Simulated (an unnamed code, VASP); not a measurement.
# Cross-check of Mo2N between VASP and the unnamed code, part 2 of 2

Aim: how closely do two programs agree when they are given the same cell, functional and k mesh? The cell is taken from a series of runs on this material, whose earlier steps may have relaxed, scaled, displaced or heated it; both programs get it as it stands.

VASP 6.6.1 and the unnamed code.

So far: The structure; the unnamed code: zone-centre phonons, PBE.

## (3) VASP: zone-centre phonons, PBE

Level of this step: PBE, no spin polarisation; plane waves and PAW (N, Mo_sv) (VASP).

The same cell, functional, mesh and smearing now go to VASP, with its own data sets.

Lines of VASP's logs that name or quote its potential files are left out.

File INCAR:

```
SYSTEM = Mo2N
PREC = Accurate
ENCUT = 600
EDIFF = 1E-08
NELM = 120
ISMEAR = 1
SIGMA = 0.2
LREAL = .FALSE.
ALGO = Normal
GGA = PE
NBANDS = 22
LASPH = .TRUE.
LORBIT = 11
LWAVE = .FALSE.
LCHARG = .FALSE.
ISIF = 2
LDIPOL = .TRUE.
IDIPOL = 3
DIPOL = 0.5 0.5 0.35
LVHAR = .TRUE.
IBRION = 8
GGA_COMPAT = .FALSE.
NELMDL = -8
KPAR = 2
```

File POSCAR:

```
Mo2N
1.0
    2.8011454422      0.0000000000      0.0000000000
   -1.4005727211      2.4258631126      0.0000000000
    0.0000000000      0.0000000000     28.6000000000
N Mo
1 2
Direct
    0.0000000000      0.0000000000      0.3496503497
    0.3333333333      0.6666666667      0.3982745420
    0.6666666667      0.3333333333      0.3010261574
```

File KPOINTS:

```
Automatic mesh
0
Gamma
18 18 1
0 0 0
```

PAW data sets: N and Mo_sv (PBE family, release 64).

Started as:

```bash
$ mpirun -np 2 vasp_std
```

Numbers of over 12 decimals in the logs are rounded to 6 here.

The log of the run:

```text
[banner, memory and clock lines left out]
running    2 mpi-ranks, on    1 nodes
 distrk:  each k-point on    1 cores,    2 groups
 distr:  one band on    1 cores,    1 groups

 POSCAR found type information on POSCAR N Mo
 POSCAR found :  2 types and       3 ions
 LDA part: xc-table for (Slater+PW92), standard interpolation
 POSCAR, INCAR and KPOINTS ok, starting setup
 FFT: planning ... GRIDC
 FFT: planning ... GRID_SOFT
 FFT: planning ... GRID
 WAVECAR not read
 entering main loop
       N       E                     dE             d eps       ncg     rms          rms(c)
DAV:   1     0.323473855970E+03    0.32347E+03   -0.19828E+04  2116   0.135E+03
DAV:   2    -0.105677384962E+02   -0.33404E+03   -0.32102E+03  2042   0.360E+02
DAV:   3    -0.309533393598E+02   -0.20386E+02   -0.19412E+02  2040   0.799E+01
DAV:   4    -0.317814378003E+02   -0.82810E+00   -0.80675E+00  2032   0.141E+01
DAV:   5    -0.318103683141E+02   -0.28931E-01   -0.28863E-01  2046   0.210E+00
DAV:   6    -0.318110203060E+02   -0.65199E-03   -0.65184E-03  2138   0.303E-01
DAV:   7    -0.318110418808E+02   -0.21575E-04   -0.21574E-04  2100   0.389E-02
DAV:   8    -0.318110421158E+02   -0.23493E-06   -0.23458E-06  2076   0.497E-03    0.291E+01
DAV:   9    -0.285559897327E+02    0.32551E+01   -0.22119E+01  1916   0.321E+01    0.830E+00
DAV:  10    -0.281990335240E+02    0.35696E+00   -0.38760E+00  1890   0.122E+01    0.662E+00
DAV:  11    -0.280411287415E+02    0.15790E+00   -0.81301E-01  1878   0.664E+00    0.541E-01
DAV:  12    -0.280386931187E+02    0.24356E-02   -0.36585E-02  1840   0.158E+00    0.245E-01
DAV:  13    -0.280379574527E+02    0.73567E-03   -0.24218E-03  2120   0.379E-01    0.806E-02
DAV:  14    -0.280377307472E+02    0.22671E-03   -0.39530E-04  2054   0.137E-01    0.427E-02
[...]
DAV:  22    -0.280378911015E+02   -0.10418E-04   -0.56907E-07  1488   0.212E-03    0.366E-04
DAV:  23    -0.280378957928E+02   -0.46913E-05   -0.13448E-07  1442   0.109E-03    0.189E-04
DAV:  24    -0.280378990344E+02   -0.32416E-05   -0.11906E-07  1392   0.617E-04    0.100E-04
DAV:  25    -0.280378999869E+02   -0.95252E-06   -0.33136E-08  1300   0.370E-04    0.533E-05
DAV:  26    -0.280379001677E+02   -0.18079E-06   -0.37556E-09  1158   0.165E-04    0.215E-05
DAV:  27    -0.280379002088E+02   -0.41135E-07   -0.47802E-10  1062   0.835E-05    0.820E-06
DAV:  28    -0.280379002196E+02   -0.10792E-07   -0.66415E-11  1048   0.482E-05    0.519E-06
DAV:  29    -0.280379002217E+02   -0.21264E-08    0.21443E-10   892   0.236E-05
   1 F= -.28037900E+02 E0= -.28037084E+02  d E =-.244790E-02
 Linear response reoptimize wavefunctions to high precision
DAV:   1    -0.280379002227E+02   -0.95633E-09    0.25178E-10   958   0.147E-05
DAV:   2    -0.280379002227E+02    0.25466E-10    0.27108E-10   880   0.552E-06
 Linear response DOF=           4
 Linear response progress:
  Degree of freedom:   1/  4
       N       E                     dE             d eps       ncg     rms          rms(c)
RMM:   1    -0.238381481395E+00   -0.23838E+00    0.38438E-02  8490   0.232E+00
RMM:   2    -0.224746408991E+00    0.13635E-01   -0.19554E-02  6351   0.590E-01    0.261E-01
RMM:   3    -0.225955250834E+00   -0.12088E-02   -0.32162E-03  6877   0.205E-01    0.138E-01
RMM:   4    -0.227533031831E+00   -0.15778E-02   -0.70944E-04  6615   0.130E-01    0.269E-02
RMM:   5    -0.227577399459E+00   -0.44368E-04   -0.61825E-05  7584   0.339E-02    0.635E-03
RMM:   6    -0.227533261356E+00    0.44138E-04   -0.52584E-06  7367   0.829E-03    0.202E-03
RMM:   7    -0.227530085875E+00    0.31755E-05   -0.43540E-07  7179   0.276E-03    0.580E-04
RMM:   8    -0.227534020187E+00   -0.39343E-05   -0.21119E-07  7997   0.101E-03    0.254E-04
RMM:   9    -0.227537005175E+00   -0.29850E-05   -0.64945E-08  7522   0.390E-04    0.679E-05
RMM:  10    -0.227536383488E+00    0.62169E-06   -0.51843E-08  7957   0.131E-04    0.151E-05
RMM:  11    -0.227536352343E+00    0.31145E-07   -0.33647E-08  7637   0.449E-05    0.568E-06
RMM:  12    -0.227536323384E+00    0.28959E-07   -0.36520E-09  7871   0.172E-05    0.216E-06
RMM:  13    -0.227536324823E+00   -0.14387E-08   -0.35562E-09  6903   0.745E-06    0.123E-06
 first order change of Fermi-energy   0.63060E-03
 force on displaced ion       1 direction 1 :  -3.094   0.000   0.000
 Linear response progress:
  Degree of freedom:   2/  4
       N       E                     dE             d eps       ncg     rms          rms(c)
RMM:   1    -0.343190559175E+00   -0.34319E+00   -0.25871E-01  4690   0.345E+00
RMM:   2    -0.298469697086E+00    0.44721E-01   -0.30702E-02  2458   0.117E+00    0.105E+00
RMM:   3    -0.860971832827E+00   -0.56250E+00   -0.86819E-01  3577   0.244E+00    0.401E+00
[... 8 lines left out ...]
RMM:  12    -0.268737345973E+00   -0.10380E-05   -0.98942E-07  2755   0.132E-03    0.281E-04
RMM:  13    -0.268735284216E+00    0.20618E-05   -0.79019E-07  2768   0.861E-04    0.246E-04
RMM:  14    -0.268730891024E+00    0.43932E-05   -0.36936E-07  2976   0.630E-04    0.119E-04
RMM:  15    -0.268729782686E+00    0.11083E-05   -0.27643E-07  2873   0.351E-04    0.454E-05
RMM:  16    -0.268729306004E+00    0.47668E-06   -0.52406E-08  2896   0.168E-04    0.273E-05
RMM:  17    -0.268728883156E+00    0.42285E-06   -0.62279E-08  2928   0.173E-04    0.171E-05
RMM:  18    -0.268728951964E+00   -0.68808E-07   -0.77822E-09  2878   0.628E-05    0.149E-05
RMM:  19    -0.268729261468E+00   -0.30950E-06   -0.62089E-10  2883   0.634E-05    0.152E-05
RMM:  20    -0.268729581691E+00   -0.32022E-06   -0.47950E-09  2791   0.478E-05    0.103E-05
RMM:  21    -0.268729787539E+00   -0.20585E-06    0.81875E-09  2708   0.308E-05    0.490E-06
RMM:  22    -0.268729908692E+00   -0.12115E-06   -0.77166E-10  2518   0.161E-05    0.657E-07
RMM:  23    -0.268729924901E+00   -0.16209E-07    0.31191E-09  2539   0.494E-06    0.353E-07
RMM:  24    -0.268729923165E+00    0.17361E-08    0.12628E-09  2004   0.205E-06    0.176E-07
 first order change of Fermi-energy  -0.32332E-01
 force on displaced ion       1 direction 3 :  -0.000   0.000   6.476
 Linear response progress:
  Degree of freedom:   3/  4
       N       E                     dE             d eps       ncg     rms          rms(c)
RMM:   1    -0.733093028951E+00   -0.73309E+00    0.37256E+00  7591   0.206E+01
RMM:   2    -0.533319469696E+00    0.19977E+00   -0.30044E-01 10454   0.381E+00    0.200E-01
RMM:   3    -0.531426689685E+00    0.18928E-02   -0.10697E-02 14217   0.612E-01    0.111E-01
RMM:   4    -0.529751876411E+00    0.16748E-02   -0.18121E-03 15390   0.230E-01    0.413E-02
RMM:   5    -0.529505253129E+00    0.24662E-03   -0.34057E-04 16616   0.790E-02    0.746E-03
RMM:   6    -0.529622161162E+00   -0.11691E-03   -0.17938E-04 14974   0.312E-02    0.122E-02
RMM:   7    -0.529641155607E+00   -0.18994E-04   -0.26509E-04 14734   0.177E-02    0.345E-03
RMM:   8    -0.529745065489E+00   -0.10391E-03   -0.21253E-04 13910   0.132E-02    0.155E-03
RMM:   9    -0.529753459183E+00   -0.83937E-05   -0.11620E-04 15618   0.615E-03    0.283E-04
RMM:  10    -0.529748420917E+00    0.50383E-05   -0.73869E-05 15153   0.347E-03    0.173E-04
RMM:  11    -0.529748233494E+00    0.18742E-06   -0.48767E-05 16203   0.205E-03    0.171E-04
RMM:  12    -0.529751129869E+00   -0.28964E-05   -0.30840E-05 14793   0.150E-03    0.520E-05
RMM:  13    -0.529752137485E+00   -0.10076E-05   -0.19384E-05 16184   0.927E-04    0.440E-05
RMM:  14    -0.529752922566E+00   -0.78508E-06   -0.12072E-05 15975   0.607E-04    0.340E-05
RMM:  15    -0.529753240561E+00   -0.31799E-06   -0.76747E-06 16691   0.400E-04    0.346E-05
RMM:  16    -0.529753239552E+00    0.10087E-08   -0.50661E-06 16646   0.260E-04    0.467E-05
RMM:  17    -0.529753015592E+00    0.22396E-06   -0.34647E-06 13804   0.187E-04    0.630E-05
RMM:  18    -0.529752980565E+00    0.35028E-07   -0.23187E-06 15133   0.125E-04    0.694E-05
RMM:  19    -0.529752910737E+00    0.69827E-07   -0.16104E-06 14763   0.883E-05    0.771E-05
RMM:  20    -0.529752902968E+00    0.77690E-08   -0.10622E-06 15723   0.600E-05    0.808E-05
RMM:  21    -0.529752901931E+00    0.10378E-08   -0.77382E-07  9467   0.411E-05    0.827E-05
 first order change of Fermi-energy   0.30213E-03
 force on displaced ion       2 direction 1 :  -3.508   0.003   0.001
 Linear response progress:
  Degree of freedom:   4/  4
       N       E                     dE             d eps       ncg     rms          rms(c)
RMM:   1    -0.121734084329E+01   -0.12173E+01    0.37943E+00  2127   0.205E+01
RMM:   2    -0.104664691675E+01    0.17069E+00   -0.71042E-01  2398   0.414E+00    0.231E+00
RMM:   3    -0.493341127859E+01   -0.38868E+01   -0.32522E+00  3293   0.660E+00    0.111E+01
RMM:   4    -0.793140361860E+00    0.41403E+01   -0.15907E+00  3414   0.525E+00    0.617E-01
RMM:   5    -0.781518996790E+00    0.11621E-01   -0.58388E-02  3217   0.109E+00    0.175E-01
RMM:   6    -0.782462123709E+00   -0.94313E-03   -0.68674E-03  3476   0.356E-01    0.660E-02
RMM:   7    -0.783037350298E+00   -0.57523E-03   -0.18172E-03  3370   0.139E-01    0.427E-02
RMM:   8    -0.783188081383E+00   -0.15073E-03   -0.15066E-04  3459   0.709E-02    0.165E-02
RMM:   9    -0.783286238357E+00   -0.98157E-04   -0.82938E-05  3343   0.337E-02    0.895E-03
RMM:  10    -0.783446399910E+00   -0.16016E-03    0.25645E-06  3164   0.210E-02    0.448E-03
RMM:  11    -0.783479395140E+00   -0.32995E-04    0.19894E-05  3489   0.114E-02    0.191E-03
RMM:  12    -0.783516094079E+00   -0.36699E-04    0.15329E-05  3006   0.839E-03    0.112E-03
RMM:  13    -0.783524319761E+00   -0.82257E-05    0.13539E-05  3337   0.488E-03    0.603E-04
RMM:  14    -0.783512488980E+00    0.11831E-04    0.62142E-06  3097   0.311E-03    0.708E-04
[...]
RMM:  22    -0.783484568543E+00   -0.12645E-05    0.35548E-07  3226   0.111E-04    0.185E-05
RMM:  23    -0.783485722099E+00   -0.11536E-05    0.18907E-07  3076   0.872E-05    0.113E-05
RMM:  24    -0.783486114874E+00   -0.39277E-06    0.19232E-07  3071   0.620E-05    0.268E-06
RMM:  25    -0.783486270501E+00   -0.15563E-06    0.82991E-08  3099   0.352E-05    0.229E-06
RMM:  26    -0.783486284278E+00   -0.13777E-07    0.83388E-08  2968   0.212E-05    0.175E-06
RMM:  27    -0.783486238902E+00    0.45377E-07    0.30138E-08  3015   0.145E-05    0.101E-06
RMM:  28    -0.783486209842E+00    0.29060E-07    0.24861E-08  3043   0.102E-05    0.343E-07
RMM:  29    -0.783486207130E+00    0.27113E-08   -0.11563E-09  2307   0.722E-06    0.124E-07
 first order change of Fermi-energy  -0.47879E+00
 force on displaced ion       2 direction 3 :   0.000   0.000 -42.892
 Linear response finished
```

Parts of OUTCAR (step 3):

```text
ion  position               nearest neighbor table
   1  0.000  0.000  0.350-   3 2.13   2 2.13   3 2.13   2 2.13   3 2.13   2 2.13
   2  0.333  0.667  0.398-   1 2.13   1 2.13   1 2.13   3 3.22   3 3.22   3 3.22
   3  0.667  0.333  0.301-   1 2.13   1 2.13   1 2.13   2 3.22   2 3.22   2 3.22

  LATTYP: Found a hexagonal cell.
 ALAT       =     2.8011454422
 C/A-ratio  =    10.2101088966

 Subroutine GETGRP returns: Found 12 space group operations
 (whereof  6 operations were pure point group operations)

The static configuration has the point symmetry C_3v.
 The point group associated with its full space group is D_3d.

 Found     37 irreducible k-points:

   k-points           NKPTS =     37   k-points in BZ     NKDIM =     37   number of bands    NBANDS=     22

   dimension x,y,z NGX =    24 NGY =   24 NGZ =  240
   dimension x,y,z NGXF=    48 NGYF=   48 NGZF=  480

   ENCUT  =  600.0 eV  44.10 Ry    6.64 a.u.   5.59  5.59 57.12*2*pi/ulx,y,z

   NELECT =      33.0000    total number of electrons

 k-points in reciprocal lattice and weights: Automatic mesh
   0.00000000  0.00000000  0.00000000       0.003
   0.05555556  0.00000000  0.00000000       0.019
   0.11111111  0.00000000  0.00000000       0.019
   0.16666667  0.00000000  0.00000000       0.019
   0.22222222  0.00000000  0.00000000       0.019
   0.27777778  0.00000000  0.00000000       0.019
   0.33333333  0.00000000  0.00000000       0.019
   0.38888889  0.00000000  0.00000000       0.019
   0.44444444  0.00000000  0.00000000       0.019
[...]
0.33333333  0.27777778  0.00000000       0.037
   0.33333333  0.33333333  0.00000000       0.006

 dipolmoment           0.000000      0.000000      0.000000 electrons x Angstroem

 average (electrostatic) potential at core
       1 -72.2603       2 -83.8840       3 -83.8840

  Total        0.0909299      0.0909299      0.0585596      0.0000000      0.0000000     -0.0000000
  in kB        0.7496338      0.7496338      0.4827704      0.0000000      0.0000000     -0.0000000
  external PRESSURE =       0.6606793 kB  Pullay stress =       0.0000000 kB

  energy-cutoff  :      600.00
  volume of cell :      194.34
      direct lattice vectors                 reciprocal lattice vectors
     2.801145442  0.000000000  0.000000000     0.356996815  0.206112207  0.000000000
    -1.400572721  2.425863113  0.000000000     0.000000000  0.412224414  0.000000000
     0.000000000  0.000000000 28.600000000     0.000000000  0.000000000  0.034965035

 POSITION                                       TOTAL-FORCE (eV/Angst)
 -----------------------------------------------------------------------------------
      0.00000      0.00000     10.00000        -0.000000     -0.000000      0.000000
     -0.00000      1.61724     11.39065        -0.000000      0.000000      0.043436
      1.40057      0.80862      8.60935         0.000000      0.000000     -0.043436
 -----------------------------------------------------------------------------------
    total drift:                               -0.000000     -0.000000      0.000070

 Eigenvectors and eigenvalues of the dynamical matrix
 ----------------------------------------------------

   1 f  =   20.119033 THz   126.411615 2PiTHz  671.098719 cm-1    83.205599 meV
             X         Y         Z           dx          dy          dz
      0.000000  0.000000 10.000000     0.000000    0.000000   -0.542442
     -0.000000  1.617242 11.390652     0.000000    0.000000    0.594036
      1.400573  0.808621  8.609348    -0.000000   -0.000000    0.594036

   2 f  =    7.615522 THz    47.849733 2PiTHz  254.026456 cm-1    31.495252 meV
             X         Y         Z           dx          dy          dz
      0.000000  0.000000 10.000000    -0.964986   -0.000000   -0.000000
     -0.000000  1.617242 11.390652     0.185475    0.000000   -0.000000
      1.400573  0.808621  8.609348     0.185475    0.000000    0.000000

   3 f  =    7.615522 THz    47.849733 2PiTHz  254.026456 cm-1    31.495252 meV
             X         Y         Z           dx          dy          dz
      0.000000  0.000000 10.000000    -0.000000    0.964986    0.000000
     -0.000000  1.617242 11.390652     0.000000   -0.185475    0.000000
      1.400573  0.808621  8.609348     0.000000   -0.185475   -0.000000

   4 f  =    5.444810 THz    34.210749 2PiTHz  181.619304 cm-1    22.517914 meV
             X         Y         Z           dx          dy          dz
      0.000000  0.000000 10.000000    -0.000000   -0.000000    0.000000
     -0.000000  1.617242 11.390652     0.000000    0.000000    0.707107
      1.400573  0.808621  8.609348    -0.000000   -0.000000   -0.707107

   5 f  =    3.725989 THz    23.411080 2PiTHz  124.285616 cm-1    15.409446 meV
             X         Y         Z           dx          dy          dz
      0.000000  0.000000 10.000000    -0.000000   -0.000000    0.000000
     -0.000000  1.617242 11.390652     0.707107    0.000008   -0.000000
      1.400573  0.808621  8.609348    -0.707107   -0.000008    0.000000

   6 f  =    3.725989 THz    23.411080 2PiTHz  124.285616 cm-1    15.409446 meV
             X         Y         Z           dx          dy          dz
      0.000000  0.000000 10.000000     0.000000    0.000000   -0.000000
     -0.000000  1.617242 11.390652     0.000008   -0.707107    0.000000
      1.400573  0.808621  8.609348    -0.000008    0.707107   -0.000000

   7 f/i=    0.012018 THz     0.075513 2PiTHz    0.400886 cm-1     0.049704 meV
             X         Y         Z           dx          dy          dz
      0.000000  0.000000 10.000000    -0.260414   -0.031412    0.000000
     -0.000000  1.617242 11.390652    -0.677438   -0.081714   -0.000000
      1.400573  0.808621  8.609348    -0.677438   -0.081714    0.000000

   8 f/i=    0.012018 THz     0.075513 2PiTHz    0.400886 cm-1     0.049704 meV
             X         Y         Z           dx          dy          dz
      0.000000  0.000000 10.000000     0.031412   -0.260414    0.000000
     -0.000000  1.617242 11.390652     0.081714   -0.677438   -0.000000
      1.400573  0.808621  8.609348     0.081714   -0.677438    0.000000

   9 f/i=   18.136706 THz   113.956287 2PiTHz  604.975408 cm-1    75.007357 meV
             X         Y         Z           dx          dy          dz
      0.000000  0.000000 10.000000     0.000000    0.000000    0.840093
     -0.000000  1.617242 11.390652     0.000000    0.000000    0.383564
      1.400573  0.808621  8.609348     0.000000    0.000000    0.383564

 ELASTIC MODULI CONTR FROM IONIC RELAXATION (kBar)
 Direction    XX          YY          ZZ          XY          YZ          ZX
 --------------------------------------------------------------------------------
 XX        -382.3393   -317.0585   -320.9574     -0.0000     47.8975      0.0000
 YY        -317.0585   -382.3393   -320.9574     -0.0000    -47.8975      0.0000
 ZZ        -320.9574   -320.9574   -294.5781     -0.0000     -0.0000      0.0000
 XY          -0.0000     -0.0000     -0.0000    -32.6404     -0.0000     60.9276
 YZ          47.8975    -47.8975     -0.0000     -0.0000    -70.2861      0.0000
 ZX           0.0000      0.0000      0.0000     60.9276      0.0000   -113.7292
 --------------------------------------------------------------------------------

 vacuum level on the upper side and lower side of the slab         3.380         3.380
```

This run has no spin polarisation, so a moment on Mo, if there is one, isn't seen. Its electron count is odd, so without a moment it is a metal by construction. Energies printed during the response cycles are not total energies of the cell.

## (4) Differences

Known differences besides the potentials themselves: the unnamed code cuts the interaction across the vacuum, VASP repeats the sheet with a dipole correction (LDIPOL); the cutoff is 420 eV in the unnamed code and 600 eV in VASP. Total energies have different zeros and are not compared.

Both answers:

```tsv
quantity	unnamed code	VASP	difference
frequency 1 of the sorted lists (cm⁻¹)	0.0	-605.0	+605.0
```

That frequency is where the two lists differ most. Here are all the zone-centre modes by rising frequency (cm⁻¹; imaginary ones negative). Three are rigid translations and should lie at zero:

```tsv
program	modes
unnamed code	0.0, 0.0, 0.0, 123.8, 123.8, 178.9, 252.2, 252.2, 592.5
VASP	-605.0, -0.4, -0.4, 124.3, 124.3, 181.6, 254.0, 254.0, 671.1
```

Not compared: the zone-centre modes one by one (VASP has an acoustic mode far from zero). Where the cell holds vacuum, a pressure given here is an average over it and none of the material.

## (5) What came out

| Item | Value |
| --- | --- |
| difference in frequency 1 of the sorted lists (zone-centre phonons, PBE) | 605 cm⁻¹ |

**Reading.** The difference in frequency 1 of the sorted lists is 605 cm⁻¹ (zone-centre phonons, PBE). What causes the difference of the zone-centre phonons, PBE pair stays open here. How closely two codes agree says nothing of how well the functional describes the real material.

## A fault in the set-up: the dipole correction in a response run

The input of VASP's phonon run in step 3 combines linear response (IBRION = 8) with the dipole correction (LDIPOL). VASP doesn't warn of that, but in this version the combination can spoil the modes that move atoms along the normal. The modes show it: a free slab can be moved in any direction at no cost, so three of them must be zero, yet only two lie within 10 cm⁻¹ of zero.

The rerun leaves the dipole correction out. Changes to INCAR:

```diff
-LDIPOL = .TRUE.
-IDIPOL = 3
-DIPOL = 0.5 0.5 0.35
-LVHAR = .TRUE.
-KPAR = 2
+KPAR = 8
```

KPAR shares the k points among the ranks. Before and after:

| run | LDIPOL |
| --- | --- |
| first run | on |
| rerun | off |
| finite displacements | on |

The modes in cm⁻¹, with imaginary ones negative and each column sorted, so that a row need not be the same vibration throughout:

| no. | first run | rerun | finite displacements | unnamed code, unchanged |
| --- | --- | --- | --- | --- |
| 1 | -605.0 | -0.5 | -0.1 | 0.0 |
| 2 | -0.4 | -0.1 | -0.1 | 0.0 |
| 3 | -0.4 | -0.1 | 0.0 | 0.0 |
| 4 | 124.3 | 124.0 | 123.9 | 123.8 |
| 5 | 124.3 | 124.0 | 123.9 | 123.8 |
| 6 | 181.6 | 180.3 | 179.9 | 178.9 |
| 7 | 254.0 | 253.9 | 252.9 | 252.2 |
| 8 | 254.0 | 253.9 | 252.9 | 252.2 |
| 9 | 671.1 | 594.3 | 594.3 | 592.5 |

Finite displacements (IBRION = 6) are an independent check, and do work with the dipole correction. Row by row, the rerun and that check differ by at most 1.1 cm⁻¹. The first run was on 2 MPI ranks of AMD EPYC 9R45 (Zen 5), shared host. The new runs used another build of VASP 6.6.1, on 8 MPI ranks of AMD EPYC (Zen 4) in a virtual machine, shared host.

Row by row, the first run and the rerun differ most at no. 1 (-605.0 against -0.5 cm⁻¹) and no. 9 (671.1 against 594.3 cm⁻¹). Row by row, the rerun and the unnamed code differ by at most 1.8 cm⁻¹. The new values replace the first ones. The other numbers above are still those of the first settings.

[Lines on the potential files, build, host, timing and source positions are cut from VASP's logs without a mark.]

[Logs are printed without paths, hosts, clocks, repeated set-up lines and the standing remarks that a program may print on its own settings, such as how far it seeks lower states.]

[Hosts, paths, dates, database ids (printed as entryN), source tags and the programs' standing remarks are cut or masked in the printed files.]

[VASP runs that did not converge can be left out without a line of their own.]
